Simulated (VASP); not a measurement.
# Si3C (P4/mmm) in VASP: a series of runs

Runs on Si3C. Level: PBE. Tasks: relaxation of cell and atoms, single point.

Program: VASP 6.6.1. These are calculated values, not measurements. Logs are shortened: lines on timing, memory, paths and dates and some standing lists are left out, and cuts for length are marked.

## Step 1: The cell of the first run

The structure is tetragonal, space group P4/mmm (No. 123). Conventional cell: a = 2.751 Å, b = 2.751 Å, c = 6.074 Å, α = 90.00°, β = 90.00°, γ = 90.00°. Within 3.0 Å of Si (site symmetry 4mm) lie 4 C at 2.30 Å and 9 Si at 2.46 to 2.75 Å. Si (site symmetry 4/mmm) has 12 Si at 2.66 to 2.75 Å and 2 C at 3.04 Å within 3.5 Å. Within 3.1 Å of C (site symmetry 4/mmm) lie 10 Si at 2.30 to 3.04 Å and 4 C at 2.75 Å.

## Step 2: Relaxation of cell and atoms, PBE

The input, INCAR:

```
  ALGO = Normal
  EDIFF = 1E-7
  EDIFFG = -0.04
  ENCUT = 600
  GGA = PE
  IBRION = 2
  ISIF = 3
  ISMEAR = 0
  LASPH = T
  LCHARG = F
  LREAL = F
  LWAVE = F
  NELM = 100
  NSW = 90
  PREC = Accurate
  SIGMA = 0.1
```

The input, KPOINTS:

```
k-points
0
Gamma
  6 6 4
```

The input, POSCAR:

```
Si3C
1.0
    2.7514290805      0.0000000000      0.0000000000
    0.0000000000      2.7514290805      0.0000000000
    0.0000000000      0.0000000000      6.0743123435
Si C
3 1
Direct
    0.0000000000      0.0000000000      0.7025675415
    0.5000000000      0.5000000000      0.0000000000
    0.0000000000      0.0000000000      0.2974324585
    0.5000000000      0.5000000000      0.5000000000
```

Potentials or basis: VASP PAW PBE potentials, release 64 (Si, C).

Command:

```bash
$ cat potpaw_PBE.64/Si/POTCAR potpaw_PBE.64/C/POTCAR > POTCAR
$ mpirun -np 1 vasp_std > vasp.out
```

OUTCAR:

```text
EDIFF = 1E-7
   EDIFFG = -0.04
   ENCUT = 600
   GGA = PE
   IBRION = 2
   ISIF = 3
   ISMEAR = 0
   LASPH = T
   LREAL = F
   NELM = 100
   NSW = 90
   PREC = Accurate

 ion  position               nearest neighbor table
   1  0.000  0.000  0.703-   4 2.30   4 2.30   4 2.30   4 2.30   3 2.46   2 2.66   2 2.66   2 2.66
                             2 2.66
   2  0.500  0.500  0.000-   1 2.66   3 2.66   1 2.66   3 2.66   1 2.66   3 2.66   1 2.66   3 2.66

   3  0.000  0.000  0.297-   4 2.30   4 2.30   4 2.30   4 2.30   1 2.46   2 2.66   2 2.66   2 2.66
                             2 2.66
   4  0.500  0.500  0.500-   1 2.30   3 2.30   1 2.30   3 2.30   1 2.30   3 2.30   1 2.30   3 2.30

  LATTYP: Found a simple tetragonal cell.
 ALAT       =     2.7514290805
 C/A-ratio  =     2.2076935897

  Lattice vectors:

 A1 = (   2.7514290805,   0.0000000000,   0.0000000000)
 A2 = (   0.0000000000,   2.7514290805,   0.0000000000)
 A3 = (   0.0000000000,   0.0000000000,   6.0743123435)

Analysis of symmetry for initial positions (statically):
=====================================================================
 Subroutine PRICEL returns:
 Original cell was already a primitive cell.

 Routine SETGRP: Setting up the symmetry group for a
 simple tetragonal supercell.

 Subroutine GETGRP returns: Found 16 space group operations
 (whereof 16 operations were pure point group operations)
 out of a pool of 16 trial point group operations.

The static configuration has the point symmetry D_4h.

Analysis of symmetry for dynamics (positions and initial velocities):
=====================================================================
 Subroutine PRICEL returns:
 Original cell was already a primitive cell.

 Routine SETGRP: Setting up the symmetry group for a
 simple tetragonal supercell.

 Subroutine GETGRP returns: Found 16 space group operations
 (whereof 16 operations were pure point group operations)
 out of a pool of 16 trial point group operations.

The dynamic configuration has the point symmetry D_4h.

 Subroutine INISYM returns: Found 16 space group operations
 (whereof 16 operations are pure point group operations),
 and found     1 'primitive' translations

----------------------------------------------------------------------------------------

                                     Primitive cell

  volume of cell :      45.9847

  direct lattice vectors                    reciprocal lattice vectors
     2.751429080  0.000000000  0.000000000     0.363447492  0.000000000  0.000000000
     0.000000000  2.751429080  0.000000000     0.000000000  0.363447492  0.000000000
     0.000000000  0.000000000  6.074312343     0.000000000  0.000000000  0.164627688

  length of vectors
     2.751429080  2.751429080  6.074312343     0.363447492  0.363447492  0.164627688

  position of ions in fractional coordinates (direct lattice)
     0.000000000  0.000000000  0.702567542
     0.500000000  0.500000000  0.000000000
     0.000000000  0.000000000  0.297432458
     0.500000000  0.500000000  0.500000000

  ion indices of the primitive-cell ions
   primitive index   ion index
                 1           1
                 2           2
                 3           3
                 4           4

----------------------------------------------------------------------------------------

 KPOINTS: k-points

Automatic generation of k-mesh.
 Grid dimensions read from file:
 generate k-points for:    6    6    4

 Generating k-lattice:

  Cartesian coordinates                     Fractional coordinates (reciprocal lattice)
     0.060574582  0.000000000  0.000000000     0.166666667  0.000000000  0.000000000
     0.000000000  0.060574582  0.000000000     0.000000000  0.166666667  0.000000000
     0.000000000  0.000000000  0.041156922     0.000000000  0.000000000  0.250000000

  Length of vectors
     0.060574582  0.060574582  0.041156922

  Shift w.r.t. Gamma in fractional coordinates (k-lattice)
     0.000000000  0.000000000  0.000000000

 Subroutine IBZKPT returns following result:
 ===========================================

 Found     30 irreducible k-points:

 Following reciprocal coordinates:
            Coordinates               Weight
  0.000000  0.000000  0.000000      1.000000
  0.166667  0.000000  0.000000      4.000000
  0.333333  0.000000  0.000000      4.000000
  0.500000  0.000000  0.000000      2.000000
  0.166667  0.166667  0.000000      4.000000
  0.333333  0.166667  0.000000      8.000000
[... 16 lines left out ...]
  0.333333  0.000000  0.500000      4.000000
  0.500000  0.000000  0.500000      2.000000
 [... further k-points ...]
   k-points           NKPTS =     30   k-points in BZ     NKDIM =     30   number of bands    NBANDS=     12
   number of dos      NEDOS =    301   number of ions     NIONS =      4
   total plane-waves  NPLWV =  28800
   dimension x,y,z NGX =    24 NGY =   24 NGZ =   50
   dimension x,y,z NGXF=    48 NGYF=   48 NGZF=  100
   ions per type =               3   1
   NGX,Y,Z   is equivalent  to a cutoff of  14.50, 14.50, 13.68 a.u.
   NGXF,Y,Z  is equivalent  to a cutoff of  29.00, 29.00, 27.37 a.u.
 SYSTEM =  unknown system
   PREC   = accura    normal or accurate (medium, high low for compatibility)
   ISTART =      0    job   : 0-new  1-cont  2-samecut
   ICHARG =      2    charge: 1-file 2-atom 10-const
   ISPIN  =      1    spin polarized calculation?
   LNONCOLLINEAR =      F non collinear calculations
   LSORBIT =      F    spin-orbit coupling
   LASPH  =      T    aspherical Exc in radial PAW
   ENCUT  =  600.0 eV  44.10 Ry    6.64 a.u.   5.50  5.50 12.13*2*pi/ulx,y,z
   NELM   =    100;   NELMIN=  2; NELMDL= -5     # of ELM steps
   EDIFF  = 0.1E-06   stopping-criterion for ELM
   LREAL  =      F    real-space projection
   EDIFFG = -.4E-01   stopping-criterion for IOM
   NSW    =     90    number of steps for IOM
   IBRION =      2    ionic relax: 0-MD 1-quasi-New 2-CG
   NFREE  =      1    steps in history (QN), initial steepest desc. (CG)
   ISIF   =      3    stress and relaxation
   ISYM   =      2    0-nonsym 1-usesym 2-fastsym
   POTIM  = 0.5000    time-step for ionic-motion
   TEBEG  =    0.0;   TEEND  =   0.0 temperature during run
   PSTRESS=    0.0 pullay stress
   NELECT =      16.0000    total number of electrons
   NUPDOWN=      -1.0000    fix difference up-down
   EMIN   =  10.00;   EMAX   =-10.00  energy-range for DOS
   EFERMI =   0.00;   METHOD = LEGACY
   ISMEAR =     0;   SIGMA  =   0.10  broadening in eV -4-tet -1-fermi 0-gaus
   EFERMI_NEDOS =   21; number of points for ismear=-14 and -15
   IALGO  =     38    algorithm
   IMIX   =      4    mixing-type and parameters
     AMIX     =   0.40;   BMIX     =  1.00
     AMIX_MAG =   1.60;   BMIX_MAG =  1.00
  volume/ion in A,a.u.               =      11.50        77.58
  Fermi-wavevector in a.u.,A,eV,Ry     =   1.151446  2.175917 18.038983  1.325828
  Thomas-Fermi vector in A             =   2.288104
   LORBIT       =      0    0 simple, 1 ext, 2 COOP (PROOUT), +10 PAW based schemes
   GGA     = PE    functional components
   LHFCALC =     F    Hartree Fock is set to
   AEXX    =    0.0000 exact exchange contribution
   IVDW    =     0    specifies the selected vdW correction
   LEPSILON=     F    determine dielectric tensor
   LRPA    =     F    only Hartree local field effects (RPA)
 conjugate gradient relaxation of ions
 non-spin polarized calculation
 Gauss-broadening in eV      SIGMA  =   0.10
  energy-cutoff  :      600.00
  volume of cell :       45.98
 maximum number of plane-waves:      1585
 NGX is ok and might be reduce to    24
   NGX = 11   NGY = 11   NGZ = 25

--------------------------------------- Ionic step        1  -------------------------------------------

 number of electron      15.9999999 magnetization

 Free energy of the ion-electron system (eV)
  ---------------------------------------------------
  ext. energy  EPLUGINS =         0.00000000
  ---------------------------------------------------
  free energy    TOTEN  =       -20.94375027 eV

  energy without entropy =      -20.93003756  energy(sigma->0) =      -20.93689391

------------------------ aborting loop because EDIFF is reached ----------------------------------------

  FORCE on cell =-STRESS in cart. coord.  units (eV):
  Direction    XX          YY          ZZ          XY          YZ          ZX
  --------------------------------------------------------------------------------------
  -------------------------------------------------------------------------------------
  Total        0.6693158      0.6693158     -0.8062550      0.0000000      0.0000000     -0.0000000
  in kB       23.3199639     23.3199639    -28.0911307      0.0000000      0.0000000     -0.0000000
  external PRESSURE =       6.1829323 kB  Pullay stress =       0.0000000 kB
[... 213 lines left out ...]
  energy  without entropy=      -20.9856900925  energy(sigma->0) =      -20.98753011

--------------------------------------- Ionic step        7  -------------------------------------------

 number of electron      16.0000000 magnetization

 Free energy of the ion-electron system (eV)
  ---------------------------------------------------
  ext. energy  EPLUGINS =         0.00000000
  ---------------------------------------------------
  free energy    TOTEN  =       -20.98947178 eV

  energy without entropy =      -20.98602979  energy(sigma->0) =      -20.98775078

 E-fermi :  10.7836     XC(G=0): -11.7416

 val. band max:       10.6833692919   @ k =   0.5000   0.1667   0.2500
 cond. band min:      10.8103693716   @ k =   0.0000   0.0000   0.0000
 fundamental gap:      0.1270000797
 Fermi energy:        10.7835570756

 k-point     1 :       0.0000    0.0000    0.0000
  band No.  band energies     occupation
      1      -5.5663      2.00000
      2      -1.2190      2.00000
      3      -0.5812      2.00000
      4       9.0278      2.00000
      5       9.3180      2.00000
      6       9.3180      2.00000
      7      10.8104      0.70455
      8      12.2959      0.00000
      9      14.5648      0.00000
     10      14.6956      0.00000
     11      14.6956      0.00000
     12      16.2587      0.00000
[... 331 lines left out ...]
 k-point    24 :       0.5000    0.0000    0.5000
  band No.  band energies     occupation
      1      -1.4996      2.00000
      2      -0.4434      2.00000
      3       1.3057      2.00000
      4       1.7390      2.00000
      5       7.3774      2.00000
      6       7.7636      2.00000
      7       7.7955      2.00000
      8       9.7227      2.00000
      9      11.3364      0.00000
     10      16.1886      0.00000
     11      16.6447      0.00000
     12      17.4103      0.00000

 [... further k-points ...]
[... 5 lines left out ...]
  --------------------------------------------------------------------------------------
  -------------------------------------------------------------------------------------
  Total       -0.0203044     -0.0203044      0.0221355      0.0000000      0.0000000      0.0000000
  in kB       -0.6997793     -0.6997793      0.7628893      0.0000000      0.0000000      0.0000000
  external PRESSURE =      -0.2122231 kB  Pullay stress =       0.0000000 kB
[... 19 lines left out ...]
  FREE ENERGIE OF THE ION-ELECTRON SYSTEM (eV)
  ---------------------------------------------------
  free  energy   TOTEN  =       -20.9894717765 eV

  energy  without entropy=      -20.9860297904  energy(sigma->0) =      -20.98775078

 reached required accuracy - stopping structural energy minimisation
```

Wall time 51 s (1 thread of Intel Xeon Platinum 8488C (Sapphire Rapids), shared host); peak memory 0.17 GiB.

What came out:

```
Free energy                           : -20.9895 eV
Relaxed volume                        : 11.62 Å³/atom
Relaxed cell                          : a = 2.790 Å, b = 2.790 Å, c = 5.971 Å, α = 90.00°, β = 90.00°, γ = 90.00°
Space group after relaxing (to 0.1 Å) : P4/mmm (No. 123)
Energy gained by relaxing             : 11.4 meV/atom
Ionic steps                           : 7
Pressure after relaxing               : 0.0 GPa
Largest force after relaxing          : 0.008 eV/Å
```

Forces on the atoms (eV/Å):
```
Si   0.000  0.000 -0.008
Si   0.000  0.000  0.000
Si   0.000  0.000  0.008
C    0.000  0.000  0.000
```

Step by step:
| step | energy change (eV) | largest force (eV/Å) | pressure (GPa) | volume (Å³) |
| --- | --- | --- | --- | --- |
| 1 | 0.0000 | 0.4152 | 0.62 | 45.98 |
| 2 | -0.0336 | 0.2894 | 0.48 | 46.28 |
| 3 | 0.1065 | 1.6760 | 1.96 | 47.04 |
| 4 | -0.0433 | 0.1809 | 0.14 | 46.41 |
| 5 | -0.0386 | 0.3721 | 0.10 | 46.61 |
| 6 | -0.0456 | 0.0490 | 0.00 | 46.47 |
| 7 | -0.0457 | 0.0084 | -0.02 | 46.49 |

Final structure:
```
Si C
1.0
     2.79025    0.00000    0.00000
     0.00000    2.79025    0.00000
     0.00000    0.00000    5.97106
Si C
3 1
Cartesian
  0.0000 0.0000 4.1618
  1.3951 1.3951 5.9711
  2.7903 0.0000 1.8092
  1.3951 1.3951 2.9855
```

Caveat: the k points lie up to 0.38 Å⁻¹ apart in the final cell; the highest band isn't always empty, so the run may have too few bands.

## Step 3: Single point, PBE, collinear spin

This run uses another cell than the first one, of 11.62 Å³/atom.

The input, INCAR:

```
  PREC = Accurate
  ENCUT = 520
  EDIFF = 1E-6
  ISMEAR = 0
  SIGMA = 0.1
  LREAL = False
  LASPH = True
  NELM = 150
  ALGO = Normal
  ISIF = 2
  LWAVE = False
  LCHARG = False
  ISPIN = 2
  MAGMOM = 0 0 0 1
  LORBIT = 11
  GGA = PE
  NBANDS = 20
```

The input, KPOINTS:

```
Automatic mesh
0
Gamma
  6 6 4
```

The input, POSCAR:

```
Si3C
1.0
    2.7893936113      0.0000000000      0.0000000000
    0.0000000000      2.7893936113      0.0000000000
    0.0000000000      0.0000000000      5.9748257797
Si C
3 1
Direct
    0.0000000000      0.0000000000      0.6968288951
    0.5000000000      0.5000000000      0.0000000000
    0.0000000000      0.0000000000      0.3031711049
    0.5000000000      0.5000000000      0.5000000000
```

Potentials or basis: VASP PAW PBE potentials, release 64 (Si, C).

Command:

```bash
$ cat potpaw_PBE.64/Si/POTCAR potpaw_PBE.64/C/POTCAR > POTCAR
$ mpirun -np 1 vasp_std > vasp.out
```

Run time: 34 s. Hardware: 1 thread of Intel Xeon Platinum 8488C (Sapphire Rapids), shared host; peak memory 0.2 GiB.

It converged, with:

```
Free energy                                           : -20.9892 eV
Pressure                                              : 0.0 GPa
Largest force                                         : 0.004 eV/Å
Band gap on the k mesh                                : zero (filled and empty bands overlap)
Net moment                                            : 0.00 μB per cell
Valence electrons inside the program's atomic spheres : Si 1.52, 1.56 (equal values listed once); C 2.25
```

Forces on the atoms (eV/Å):
```
Si   0.000  0.000  0.004
Si   0.000  0.000  0.000
Si   0.000  0.000 -0.004
C    0.000  0.000  0.000
```

Stress tensor (GPa, compression positive):
```
 0.07  0.00  0.00
 0.00  0.07  0.00
 0.00  0.00 -0.06
```

Levels at points of the mesh, in eV from the Fermi level:
Spin up:
```tsv
k point	band 5	band 6	band 7	band 8	band 9	band 10	band 11	band 12
(0.00, 0.00, 0.00)	-1.46	-1.46	0.02	1.51	3.79	3.93	3.93	5.49
(0.50, 0.00, 0.00)	-7.17	-6.51	0.54	1.20	3.92	4.46	4.47	5.40
(0.50, 0.50, 0.00)	-3.48	-3.40	-3.37	-3.37	-2.31	-2.31	-2.24	-1.75
(0.00, 0.00, 0.50)	-1.41	-1.41	0.91	3.04	3.04	3.90	4.71	4.89
(0.50, 0.00, 0.50)	-3.41	-3.02	-2.99	-1.07	0.55	5.41	5.87	6.63
(0.50, 0.50, 0.50)	-5.03	-4.96	-4.96	-4.08	-0.32	1.21	1.25	1.37
```
Spin down:
```
           k point  band 6  band 7  band 8  band 9  band 10  band 11
(0.00, 0.00, 0.00)   -1.46    0.02    1.51    3.79     3.93     3.93
(0.50, 0.00, 0.00)   -6.51    0.54    1.20    3.92     4.46     4.47
(0.50, 0.50, 0.00)   -3.40   -3.37   -3.37   -2.31    -2.31    -2.24
(0.00, 0.00, 0.50)   -1.41    0.91    3.04    3.04     3.90     4.71
(0.50, 0.00, 0.50)   -3.02   -2.99   -1.07    0.55     5.41     5.87
(0.50, 0.50, 0.50)   -4.96   -4.96   -4.08   -0.32     1.21     1.25
```

Caveat: the k points lie up to 0.38 Å⁻¹ apart, too coarse for converged energies and pressures of a metal.

## Step 4: Single point, PBE

This run uses another cell than the first one, of 11.62 Å³/atom.

The input, INCAR:

```
  PREC = Accurate
  ENCUT = 520
  EDIFF = 1E-6
  ISMEAR = 0
  SIGMA = 0.1
  LREAL = F
  LASPH = T
  NELM = 100
  ALGO = Normal
  ISIF = 2
  LWAVE = F
  LCHARG = F
  GGA = PE
  NBANDS = 16
```

The input, KPOINTS:

```
regular mesh
0
Gamma
  16 16 8
```

The input, POSCAR:

```
Si3C
1.0
    2.7459472153      0.0000000000      0.0000000000
    0.0000000000      2.7459472153      0.0000000000
    0.0000000000      0.0000000000      6.1629279556
Si C
3 1
Direct
    0.0000000000      0.0000000000      0.6921374146
    0.5000000000      0.5000000000      0.0000000000
    0.0000000000      0.0000000000      0.3078625854
    0.5000000000      0.5000000000      0.5000000000
```

Command:

```bash
$ cat potpaw_PBE.64/Si/POTCAR potpaw_PBE.64/C/POTCAR > POTCAR
$ mpirun -np 1 vasp_std > vasp.out
```

Run time: 58 s. Hardware: 1 thread of Intel Xeon Platinum 8488C (Sapphire Rapids), shared host; peak memory 0.25 GiB.

The run converged. Its results:

* Free energy: -21.0452 eV
* Pressure: 0.0 GPa
* Largest force: 0.007 eV/Å
* Band gap on the k mesh: zero (bands 8 and 9 overlap by 6.04 eV)

Forces in eV/Å, atoms in the order of the input:
```
Si   0.000  0.000 -0.007
Si   0.000  0.000  0.000
Si   0.000  0.000  0.007
C    0.000  0.000  0.000
```

Levels at points of the mesh, in eV from the Fermi level:
```csv
k point,band 6,band 7,band 8,band 9,band 10,band 11
"(0.00, 0.00, 0.00)",-1.36,-0.71,1.67,4.04,4.38,4.38
"(0.50, 0.00, 0.00)",-6.64,0.63,0.65,3.32,3.52,3.82
"(0.50, 0.50, 0.00)",-3.40,-3.36,-3.33,-2.36,-2.36,-2.02
"(0.00, 0.00, 0.50)",-1.33,1.42,3.44,3.59,3.59,4.98
"(0.50, 0.00, 0.50)",-3.29,-3.26,-1.62,0.64,5.85,6.34
"(0.50, 0.50, 0.50)",-4.79,-4.78,-3.73,-0.59,1.11,1.19
```

(Continued in part 2 of 2.)

The gap in the log of VASP goes by the Fermi energy; the results here count the filled bands.

A closer look at the VASP input:

The output of one of the VASP runs behind these results (Si3C, PBE, 6×6×4 mesh) holds a warning:

```
Your highest band is occupied at some k-points! Unless you are
performing a calculation for an insulator or semiconductor, without
unoccupied bands, you have included TOO FEW BANDS!! Please increase
the parameter NBANDS in file INCAR to ensure that the highest band
is unoccupied at all k-points. It is always recommended to include
a few unoccupied bands to accelerate the convergence of
molecular-dynamics runs (even for insulators or semiconductors),
since the presence of unoccupied bands improves wavefunction
prediction and helps to suppress 'band-crossings'.
```

With 12 bands the highest one wasn't always empty. A run without an empty band can't tell whether further states should be occupied, and if they should, its results are off.

The run was repeated with this line in the INCAR, all else as before:

```
NBANDS = 18
```

The warning no longer appears.

|  | first run | second run |
| --- | --- | --- |
| energy per atom, σ → 0 (eV) | -5.2469 | -5.2469 |
| relaxed volume per atom (Å³) | 11.62 | 11.62 |
| relaxed length of the first cell vector (Å) | 2.790 | 2.790 |
| relaxed length of the third cell vector (Å) | 5.971 | 5.971 |

Here the values hardly move, which could only be known by checking.

Both runs used VASP 6.6.1, the later one in a build with local bug fixes. The second took 58 s on one core of an Intel Xeon 6975P-C, on a shared host.
